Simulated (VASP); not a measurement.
# SrTe (Pm-3m) in VASP: settings compared, part 2 of 2

VASP 6.6.1. Earlier steps stand in the parts before.

### 3 G0W0 quasiparticle levels, PBE

Input file POSCAR:

```
SrTe
1.0
    4.0879160000      0.0000000000      0.0000000000
    0.0000000000      4.0879160000      0.0000000000
    0.0000000000      0.0000000000      4.0879160000
Te Sr
1 1
Direct
    0.5000000000      0.5000000000      0.5000000000
    0.0000000000      0.0000000000      0.0000000000
```

Input file INCAR.step1:

```
SYSTEM = SrTe
  ALGO = Normal
  EDIFF = 1E-8
  ENCUT = 450
  GGA = PE
  ISMEAR = 0
  LASPH = .True.
  LCHARG = .False.
  LREAL = .False.
  LWAVE = .True.
  NELM = 100
  PREC = Accurate
  SIGMA = 0.01
```

Input file INCAR.step2:

```
SYSTEM = SrTe
  ALGO = Exact
  EDIFF = 1E-8
  ENCUT = 450
  GGA = PE
  ISMEAR = 0
  ISTART = 1
  LASPH = .True.
  LCHARG = .False.
  LOPTICS = .True.
  LREAL = .False.
  LWAVE = .True.
  NBANDS = 446
  NELM = 1
  PREC = Accurate
  SIGMA = 0.01
```

Input file INCAR.step3:

```
SYSTEM = SrTe
  ALGO = EVGW0
  EDIFF = 1E-8
  ENCUT = 450
  ENCUTGW = 200
  GGA = PE
  ISMEAR = 0
  ISTART = 1
  LASPH = .True.
  LCHARG = .False.
  LREAL = .False.
  LWAVE = .False.
  NBANDS = 446
  NBANDSGW = 16
  NELMGW = 1
  NOMEGA = 50
  PREC = Accurate
  PRECFOCK = Fast
  SIGMA = 0.01
```

Input file KPOINTS:

```
k-points
0
Gamma
  4 4 4
  0 0 0
```

Potentials or basis: VASP PAW PBE potentials, release 64 (Te_GW, Sr_sv_GW).

Run with:

```sh
cat potpaw_PBE.64/Te_GW/POTCAR potpaw_PBE.64/Sr_sv_GW/POTCAR > POTCAR
cp INCAR.step1 INCAR
mpirun -np 1 vasp_std > vasp.out
cp INCAR.step2 INCAR
mpirun -np 1 vasp_std > vasp.out
cp INCAR.step3 INCAR
mpirun -np 1 vasp_std > vasp.out
```

OUTCAR:

```text
SYSTEM = SrTe
   EDIFF = 1E-8
   ENCUT = 450
   ENCUTGW = 200
   GGA = PE
   ISMEAR = 0
   ISTART = 1
   LASPH = .True.
   LREAL = .False.
   NELMGW = 1
   PREC = Accurate
   PRECFOCK = Fast

 ion  position               nearest neighbor table
   1  0.500  0.500  0.500-   2 3.54   2 3.54   2 3.54   2 3.54   2 3.54   2 3.54   2 3.54   2 3.54

   2  0.000  0.000  0.000-   1 3.54   1 3.54   1 3.54   1 3.54   1 3.54   1 3.54   1 3.54   1 3.54

  LATTYP: Found a simple cubic cell.
 ALAT       =     4.0879160000

[... 159 lines left out ...]
   ENCUTLF             =  -1.0    cutoff for local field effects
   NELMGW              =     1    number of iterations in solving QP/BSE equation
   NELMHF              =     1    number of iterations in the inner HF iteration
   NKREDLFX            =     1    NKREDLFY  =   1   NKREDLFZ  =   1
 non-spin polarized calculation
 Gauss-broadening in eV      SIGMA  =   0.01
  energy-cutoff  :      450.00
  volume of cell :       68.31
 maximum number of plane-waves:      1498
  NGX = 16; NGY = 16; NGZ = 16
   NGX = 15   NGY = 15   NGZ = 15
 maximum number of plane-waves:       461

 QP shifts <psi_nk| G(iteration)W_0 |psi_nk>: iteration 1
 for sc-GW calculations column KS-energies equals QP-energies in previous step
 and V_xc(KS)=  KS-energies - (<T + V_ion + V_H > + <T+V_H+V_ion>^1  + <V_x>^1)

 k-point   1 :       0.0000    0.0000    0.0000
  band No.  KS-energies  QP-energies   sigma(KS)   V_xc(KS)     V^pw_x(r,r')   Z            occupation Imag(sigma)

      1     -30.7207     -31.8532     -19.4259     -17.4615     -28.9387       0.5765       2.0000       0.8940
      2     -12.6445     -14.4554     -19.1779     -16.6134     -23.0539       0.7061       2.0000       0.2685
      3     -12.6445     -14.4554     -19.1779     -16.6134     -23.0539       0.7061       2.0000       0.2685
      4     -12.6445     -14.4554     -19.1779     -16.6134     -23.0539       0.7061       2.0000       0.2685
      5      -5.7263      -6.6212     -12.1156     -10.8167     -17.1272       0.6890       2.0000       1.2167
      6       4.5880       3.7081     -11.6201     -10.4607     -12.6290       0.7589       2.0000       0.1255
[... 175 lines left out ...]
      2     -12.7654     -14.5505     -18.9931     -16.4503     -22.9014       0.7020       2.0000       0.2696
      3     -12.7654     -14.5505     -18.9931     -16.4503     -22.9014       0.7020       2.0000       0.2696
      4     -12.7654     -14.5505     -18.9931     -16.4503     -22.9014       0.7020       2.0000       0.2696
      5      -4.3718      -5.1703     -12.6997     -11.5479     -17.1460       0.6932       2.0000       0.9539
      6       2.0506       1.1432     -10.7912      -9.5570     -12.5635       0.7352       2.0000       0.2276
[... 8 lines left out ...]
     15      11.7112      12.4193     -11.4460     -12.4136      -6.1018       0.7318       0.0000      -0.3937
     16      11.7112      12.4193     -11.4460     -12.4136      -6.1018       0.7318       0.0000      -0.3937
```

OUTCAR.step1:

```text
SYSTEM = SrTe
   EDIFF = 1E-8
   ENCUT = 450
   GGA = PE
   ISMEAR = 0
   LASPH = .True.
   LREAL = .False.
[... 355 lines left out ...]
      2.04396      2.04396      2.04396         0.000000      0.000000      0.000000
      0.00000      0.00000      0.00000         0.000000      0.000000      0.000000
 -----------------------------------------------------------------------------------
    total drift:                               -0.000000      0.000000      0.000000

  FREE ENERGIE OF THE ION-ELECTRON SYSTEM (eV)
  ---------------------------------------------------
  free  energy   TOTEN  =       -12.4510109022 eV

  energy  without entropy=      -12.4510109022  energy(sigma->0) =      -12.45101090
```

It took 8.3 min on 1 thread of Intel Xeon 6975P-C (Granite Rapids), shared host; peak memory 1.2 GiB.

Results:

* Band gap on the k mesh, mean-field level: 0.45 eV, direct
* Quasiparticle gap: 1.41 eV
* Least direct quasiparticle gap: 1.41 eV

Mean-field levels at points of the mesh, in eV from the valence-band top:
```tsv
k point	band 6	band 7	band 8	band 9	band 10	band 11
(0.00, 0.00, 0.00)	-0.72	-0.72	-0.72	0.91	0.91	1.68
(0.50, 0.00, 0.00)	-4.27	-0.95	-0.95	1.82	4.12	4.91
(0.50, 0.50, 0.00)	-2.96	-2.96	0.00	0.45	2.84	3.05
(0.50, 0.50, 0.50)	-3.26	-3.26	-3.26	3.32	3.32	3.32
```

Caveat: screening cutoff and mesh are small and nothing is extrapolated, so the quasiparticle values aren't converged; spin-orbit coupling is left out, which moves the levels of the heavy elements. A k mesh can miss the band edges.

Checking the settings:

The output of one of the VASP runs behind these results (SrTe, GW on PBE, 4×4×4 mesh) holds a warning:

```
Automatic setting of frequency mesh for GW failed. Frequency mesh
properly not suitable for determining QP energies. Consider
increasing number of kpoints.
```

The frequency grid, with NOMEGA = 50 and OMEGAMAX left to VASP, is too coarse for a Kohn–Sham gap of 0.45 eV. The warning speaks of k-points, but it appears when OMEGAMAX/NOMEGA is more than about half the Kohn–Sham gap, and a denser frequency grid ends it on the same k mesh.

So the calculation was run again with these lines in the INCAR, all else as before:

```
NOMEGA = 144
OMEGAMAX = 30
```

The warning no longer appears. A third run, with NOMEGA = 240, tests whether that is enough.

|  | first run | second run | third run |
| --- | --- | --- | --- |
| quasiparticle gap (eV) | 1.41 | 1.34 | 1.33 |

The coarse grid made the gap 0.07 eV wider than the second run's. Refining further moves it by only 0.01 eV, so about 1.33 eV is the value to keep from these settings. The k mesh, the bands and the response cutoff are unchanged, so this says nothing about their convergence.

All runs used VASP 6.6.1, the later ones in a build with local bug fixes that don't change this comparison. The second took 17 min on one core of an Intel Xeon 6975P-C, on a shared host.
